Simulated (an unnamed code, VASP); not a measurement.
# SiSO: VASP beside the unnamed code, part 2 of 2

One calculation is typed for both programs; each brings its own data sets. How far apart do they land? The cell is taken from a series of runs on this material, whose earlier steps may have relaxed, scaled, displaced or heated it; both programs get it as it stands.

VASP 6.6.1 and the unnamed code.

So far: Starting point; the unnamed code: single point, PBEsol; VASP: single point, PBEsol; Differences; the unnamed code: single point, r2SCAN.

## (6) VASP: single point, r2SCAN

Level of this step: r2SCAN; plane waves and PAW (Si, O, S) (VASP).

The same cell, functional and mesh now go to VASP, with its own data sets.

INCAR reads:

```
SYSTEM = SiSO
PREC = Accurate
ENCUT = 580
EDIFF = 1E-06
NELM = 120
ISMEAR = 0
SIGMA = 0.01
LREAL = .FALSE.
ALGO = Normal
METAGGA = R2SCAN
LASPH = .TRUE.
NBANDS = 14
LORBIT = 11
LWAVE = .FALSE.
LCHARG = .FALSE.
ISIF = 2
LDIPOL = .TRUE.
IDIPOL = 3
DIPOL = 0.5 0.5 0.503
LVHAR = .TRUE.
GGA_COMPAT = .FALSE.
EFERMI = MIDGAP
NELMDL = -8
LMIXTAU = .TRUE.
```

POSCAR reads:

```
SiSO
1.0
    2.9816107688      0.0000000000      0.0000000000
   -1.4908053844      2.5821506700      0.0000000000
    0.0000000000      0.0000000000     27.7000000000
Si O S
1 1 1
Direct
    0.0000000000      0.0000000000      0.5091276140
    0.3333333333      0.6666666667      0.5404036490
    0.6666666667      0.3333333333      0.4595963510
```

KPOINTS reads:

```
Automatic mesh
0
Gamma
9 9 1
0 0 0
```

The projector-augmented-wave data sets are Si, O and S (PBE family, release 64).

Run with:

```console
$ mpirun -np 1 vasp_std
```

Some long numbers in the logs are rounded to 6 decimals here.

Log:

```text
[banner, memory and clock lines left out]
running    1 mpi-ranks, on    1 nodes
[...]
[... a notice as in an earlier step ...]

 LDA part: xc-table for (None), standard interpolation
 POSCAR, INCAR and KPOINTS ok, starting setup
[...]
entering main loop
       N       E                     dE             d eps       ncg     rms          rms(c)
DAV:   1     0.145697066960E+03    0.14570E+03   -0.56851E+03   344   0.895E+02
DAV:   2    -0.109515309698E+02   -0.15665E+03   -0.14351E+03   592   0.181E+02
DAV:   3    -0.313556116140E+02   -0.20404E+02   -0.20115E+02   450   0.877E+01
DAV:   4    -0.318599237799E+02   -0.50431E+00   -0.50240E+00   464   0.158E+01
[...]
DAV:  38    -0.264032935312E+02   -0.30402E-03   -0.38242E-05   452   0.527E-02    0.654E-02
DAV:  39    -0.264036455615E+02   -0.35203E-03   -0.12823E-05   378   0.337E-02    0.670E-02
DAV:  40    -0.264036454720E+02    0.89468E-07   -0.10887E-06   322   0.129E-02
   1 F= -.26403645E+02 E0= -.26403645E+02  d E =0.000000E+00
```

OUTCAR, selected parts (step 6):

```text
  Total        0.2240993      0.2240993     -0.3575564     -0.0000000      0.0000000      0.0000000
  in kB        1.6835993      1.6835993     -2.6862280     -0.0000000      0.0000000      0.0000000
  external PRESSURE =       0.2269902 kB  Pullay stress =       0.0000000 kB

 POSITION                                       TOTAL-FORCE (eV/Angst)
 -----------------------------------------------------------------------------------
      0.00000      0.00000     14.10283        -0.000000      0.000000     -0.071674
     -0.00000      1.72143     14.96918         0.000000      0.000000     -0.194541
      1.49081      0.86072     12.73082        -0.000000      0.000000      0.266215
 -----------------------------------------------------------------------------------
    total drift:                                0.000000      0.000000     -0.036766

  FREE ENERGIE OF THE ION-ELECTRON SYSTEM (eV)
  ---------------------------------------------------
  free  energy   TOTEN  =       -26.4036454720 eV

  energy  without entropy=      -26.4036454720  energy(sigma->0) =      -26.40364547

[... 1 part as in an earlier step ...]

[... 2 further parts left out ...]
[key lines of the parts left out:]
E-fermi :  -2.4646
```

## (7) Side by side

What differs besides the data sets and the points named for the pairs above, as far as they apply: VASP keeps PBE cores, the unnamed code makes them for the functional; fixed occupations in the unnamed code, narrow Gaussian smearing in VASP; the cutoff is 500 eV in the unnamed code and 580 eV in VASP. Total energies have different zeros and are not compared.

The two programs side by side:

```csv
quantity,unnamed code,VASP,difference
gap on the k mesh (eV),1.756,1.751,+0.005
```

Forces (eV/Å; atoms numbered as in POSCAR):

| atom | unnamed code x, y, z | VASP x, y, z |
| --- | --- | --- |
| Si1 | 0.000, 0.000, -0.064 | 0.000, 0.000, -0.072 |
| O2 | 0.000, 0.000, -0.153 | 0.000, 0.000, -0.195 |
| S3 | 0.000, 0.000, 0.217 | 0.000, 0.000, 0.266 |

The forces differ by 22 meV/Å r.m.s., which is 19.2 % of the r.m.s. force of 0.112 eV/Å (both taken over all components). A gap on the mesh is an upper bound, since the band edges may lie between its points. VASP's last cycles still show a density residual of 7e-03, so its state may not be settled. With vacuum in the cell, a pressure given here is an average over mostly empty space and none of the material.

## (8) the unnamed code: single point, PBEsol, spin-orbit coupling

A single point gives forces, pressure and levels at one fixed geometry, so differences don't come from the geometry; what else differs is listed under the comparison.

The cell is taken from a series of runs on this material, whose earlier steps may have relaxed, scaled, displaced or heated it; both programs get it as it stands.

input.yaml reads:

```yaml
crystal:
  lattice:
    - [2.9816107688, 0.0, 0.0]
    - [-1.4908053844, 2.58215067, 0.0]
    - [0.0, 0.0, 27.7]
  atoms:
    - { symbol: Si, position: [0.0, 0.0, 0.509127614] }
    - { symbol: O, position: [0.3333333333, 0.6666666667, 0.540403649] }
    - { symbol: S, position: [0.6666666667, 0.3333333333, 0.459596351] }
  periodic: [true, true, false]
kpoints:
  mp_grid: { grid: [9, 9, 1] }
  band_path:
    path:
      - [0, 0, 0]
      - [0.5, 0, 0]
      - [0.3333333333333, 0.3333333333333, 0]
      - [0, 0, 0]
    npoints: 10
hamiltonian:
  xc: pbesol
  pseudopotentials: { kind: paw_fr, paw: { folder: soft_1 }, xc_functional: pbe }
scf:
  occupations: { method: fermi_dirac, width: 0.02 }
  n_extra_bands: 10
magnetization:
  noncollinear: true
  spin_orbit: true
output:
  eigenvalues: true
  forces: true
  stress: true
```

Run with:

```console
$ dft run input.yaml --threads 4 --pin off --max-ram 17510MiB --backend cpu --events-out ev --progress --plain --runs-dir out
```

Log:

```text
[...]
non-collinear run that drives no moment, with spin-orbit: no starting moment large enough to seed its density (crystal.atoms[].spin), no starting occupations that ask for one, no magnetisation constraint and no magnetic field, so the semilocal B_xc is pinned to zero
Crystal: 3 atoms, lattice volume = 213.261 Å³
[...]
k-point 2: bands = [... 12 lower, -8.0072, -8.0024, -6.2148, -6.2146, -2.6285, -2.6207, -0.9933 (-0.9933°), -0.9795 (-0.9795°), ... 6 higher]
  k-point 11: bands = [... 12 lower, -8.5083, -8.4884, -7.7137, -7.7102, -2.0085, -2.0007, 0.0797, 0.0916, ... 6 higher]
  ° read free of the cell's end (the report's vacuum.weakly_bound_levels)
[key lines of the parts left out:]
SCF converged after 9 iterations
Magnetization: |M| = 0.0000 μB,  M = (+0.0000, +0.0000, +0.0000) μB
Free energy (F): -2068.426560 eV
Fermi energy:    -4.774935 eV
P = ½ c Tr σ = 0.0048 N/m
```

Elapsed: 15 s, on 4 threads of Arm Neoverse V1, shared host; peak memory 0.79 GiB.

## (9) VASP: single point, PBEsol, spin-orbit coupling

The same cell, functional, mesh and smearing now go to VASP, with its own data sets.

INCAR reads:

```
SYSTEM = SiSO
PREC = Accurate
ENCUT = 520
EDIFF = 1E-06
NELM = 200
ISMEAR = -1
SIGMA = 0.02
LREAL = .FALSE.
ALGO = Normal
GGA = PS
LNONCOLLINEAR = .TRUE.
MAGMOM = 0 0 0 0 0 0 0 0 0
NBANDS = 28
GGA_COMPAT = .FALSE.
LASPH = .TRUE.
LSORBIT = .TRUE.
LORBIT = 11
LWAVE = .FALSE.
LCHARG = .FALSE.
ISIF = 2
LDIPOL = .TRUE.
IDIPOL = 3
DIPOL = 0.5 0.5 0.503
LVHAR = .TRUE.
EFERMI = MIDGAP
NELMDL = -8
```

POSCAR is that of step 6.

KPOINTS is that of step 6.

Run with:

```console
$ mpirun -np 1 vasp_ncl
```

Log:

```text
[banner, memory and clock lines left out]
running    1 mpi-ranks, on    1 nodes
[...]
[... a notice as in an earlier step ...]

 LDA part: xc-table for (Slater+PW92), standard interpolation
 POSCAR, INCAR and KPOINTS ok, starting setup
[...]
entering main loop
       N       E                     dE             d eps       ncg     rms          rms(c)
DAV:   1     0.148755396811E+03    0.14876E+03   -0.53234E+03  1128   0.823E+02
DAV:   2     0.451303350638E+01   -0.14424E+03   -0.12965E+03  1664   0.185E+02
DAV:   3    -0.196285536402E+02   -0.24142E+02   -0.23784E+02  1436   0.896E+01
DAV:   4    -0.203458666105E+02   -0.71731E+00   -0.71395E+00  1448   0.185E+01
[...]
DAV:  26    -0.190677007865E+02   -0.25139E-05   -0.36949E-08  1084   0.815E-04    0.571E-04
DAV:  27    -0.190677032055E+02   -0.24190E-05   -0.49001E-08   976   0.102E-03    0.271E-04
DAV:  28    -0.190677038544E+02   -0.64885E-06   -0.18036E-08  1092   0.568E-04
   1 F= -.19067704E+02 E0= -.19067704E+02  d E =-.126919E-13  mag=    -0.0000     0.0000     0.0000
```

From OUTCAR (step 9):

```text
  Total        0.0759850      0.0759850     -0.0173961      0.0000000      0.0000000      0.0000000
  in kB        0.5708552      0.5708552     -0.1306926      0.0000000      0.0000000      0.0000000
  external PRESSURE =       0.3370060 kB  Pullay stress =       0.0000000 kB

 POSITION                                       TOTAL-FORCE (eV/Angst)
 -----------------------------------------------------------------------------------
      0.00000      0.00000     14.10283         0.000000      0.000000     -0.027783
     -0.00000      1.72143     14.96918         0.000000     -0.000000      0.024519
      1.49081      0.86072     12.73082        -0.000000      0.000000      0.003265
 -----------------------------------------------------------------------------------
    total drift:                                0.000000     -0.000000     -0.000158

  FREE ENERGIE OF THE ION-ELECTRON SYSTEM (eV)
  ---------------------------------------------------
  free  energy   TOTEN  =       -19.0677038544 eV

  energy  without entropy=      -19.0677038544  energy(sigma->0) =      -19.06770385

 magnetization (x)
# of ion       s       p       d       tot
------------------------------------------
    1        0.000   0.000   0.000   0.000
    2        0.000   0.000   0.000   0.000
    3        0.000   0.000   0.000   0.000
--------------------------------------------------
tot          0.000   0.000   0.000   0.000

 magnetization (y)
# of ion       s       p       d       tot
------------------------------------------
    1       -0.000   0.000   0.000  -0.000
    2        0.000   0.000   0.000   0.000
    3        0.000   0.000   0.000   0.000
--------------------------------------------------
tot         -0.000   0.000   0.000  -0.000

 magnetization (z)
# of ion       s       p       d       tot
------------------------------------------
    1        0.000   0.000   0.000   0.000
    2       -0.000  -0.000   0.000  -0.000
    3        0.000   0.000   0.000   0.000
--------------------------------------------------
tot          0.000  -0.000   0.000   0.000

[... 1 part as in an earlier step ...]

[... 2 further parts left out ...]
[key lines of the parts left out:]
E-fermi :  -2.4867
```

## (10) Comparison

What differs besides the data sets and the points named for the pairs above, as far as they apply: spin-orbit coupling enters by fully relativistic files in the unnamed code and inside the spheres in VASP. Total energies have different zeros and are not compared.

Compared:

| quantity | unnamed code | VASP | difference |
| --- | --- | --- | --- |
| gap on the k mesh (eV) | 1.152 | 1.139 | +0.013 |

At this near-relaxed geometry the largest component of a force difference is 28 meV/Å. A gap on the mesh is an upper bound, since the band edges may lie between its points. With vacuum in the cell, a pressure given here is an average over mostly empty space and none of the material.

## (11) What came out

| Item | Value |
| --- | --- |
| r.m.s. force difference (single point, PBEsol) | 12 meV/Å |
| r.m.s. force difference (single point, r2SCAN) | 22 meV/Å |
| r.m.s. force difference (single point, PBEsol, spin-orbit coupling) | 12 meV/Å |

In words: The r.m.s. force difference is 22 meV/Å (single point, r2SCAN), beyond the 12 meV/Å picked in this series as the mark of a large difference. What causes the difference of the single point, PBEsol pair stays open here. What causes the difference of the single point, r2SCAN pair stays open here. What causes the difference of the single point, PBEsol, spin-orbit coupling pair stays open here. How closely two codes agree says nothing of how well the functional describes the real material.

## Rerun: the electronic cycle stopped too early

The electronic cycle of VASP's single point in step 6 ended like this:

```text
DAV:  38    -0.264032935312E+02   -0.30402E-03   -0.38242E-05   452   0.527E-02    0.654E-02
DAV:  39    -0.264036455615E+02   -0.35203E-03   -0.12823E-05   378   0.337E-02    0.670E-02
DAV:  40    -0.264036454720E+02    0.89468E-07   -0.10887E-06   322   0.129E-02
```

It met EDIFF = 1e-06 eV while the density's residual, rms(c) in the last column, was still 0.0067. EDIFF only tests the change in energy from one step to the next, and that can pause while the density is still moving.

The rerun has a tighter EDIFF. Changes to INCAR:

```diff
-EDIFF = 1E-06
+EDIFF = 1E-09
-NELM = 120
+NELM = 300
+KPAR = 2
```

KPAR shares the k points among the ranks. Started by `mpirun -np 2 vasp_std`, it ends with:

```text
DAV: 120    -0.264047380322E+02   -0.19641E-07   -0.11579E-08   348   0.144E-03    0.676E-06
DAV: 121    -0.264047380197E+02    0.12576E-07   -0.76830E-09   360   0.115E-03    0.642E-06
DAV: 122    -0.264047380194E+02    0.25852E-09   -0.43699E-09   348   0.848E-04
   1 F= -.26404738E+02 E0= -.26404738E+02  d E =0.000000E+00
```

The runs side by side:

| run | EDIFF (eV) | last rms(c) | energy (eV) | gap (eV) | largest force (eV/Å) |
| --- | --- | --- | --- | --- | --- |
| first run | 1e-06 | 6.7e-03 | -26.4036 | 1.751 | 0.266 |
| the same again | 1e-06 | 6.7e-03 | -26.4036 | 1.751 | 0.266 |
| test | 1e-08 | 3.2e-06 | -26.4047 | 1.738 | 0.251 |
| rerun | 1e-09 | 6.4e-07 | -26.4047 | 1.738 | 0.251 |

The last two rows agree within 0.0001 eV and 0.001 eV/Å, so these results are converged in this setting to about that. The first run was on 1 MPI rank of Intel Xeon 6975P-C (Granite Rapids), shared host. The new runs used another build of VASP 6.6.1, on 2 MPI ranks of AMD EPYC (Zen 4) in a virtual machine, shared host.

Single force components change by up to 0.058 eV/Å. These values supersede the first ones. Other numbers and conclusions above still rest on the first settings, and may be off too.

Beside the unnamed code, whose run is unchanged (differences are the unnamed code less VASP):

| quantity | unnamed code | VASP, first | VASP, rerun | difference, first | difference, rerun |
| --- | --- | --- | --- | --- | --- |
| gap (eV) | 1.756 | 1.751 | 1.738 | +0.005 | +0.019 |

The rerun lies farther from the unnamed code, so this doesn't explain the difference. The r.m.s. difference from the unnamed code's forces goes from 22 to 21 meV/Å.

[Lines on the potential files, build, host, timing and source positions are cut from VASP's logs without a mark.]

[Logs are printed without paths, hosts, clocks, repeated set-up lines and the standing remarks that a program may print on its own settings, such as how far it seeks lower states.]

[Hosts, paths, dates, database ids (printed as entryN), source tags and the programs' standing remarks are cut or masked in the printed files.]
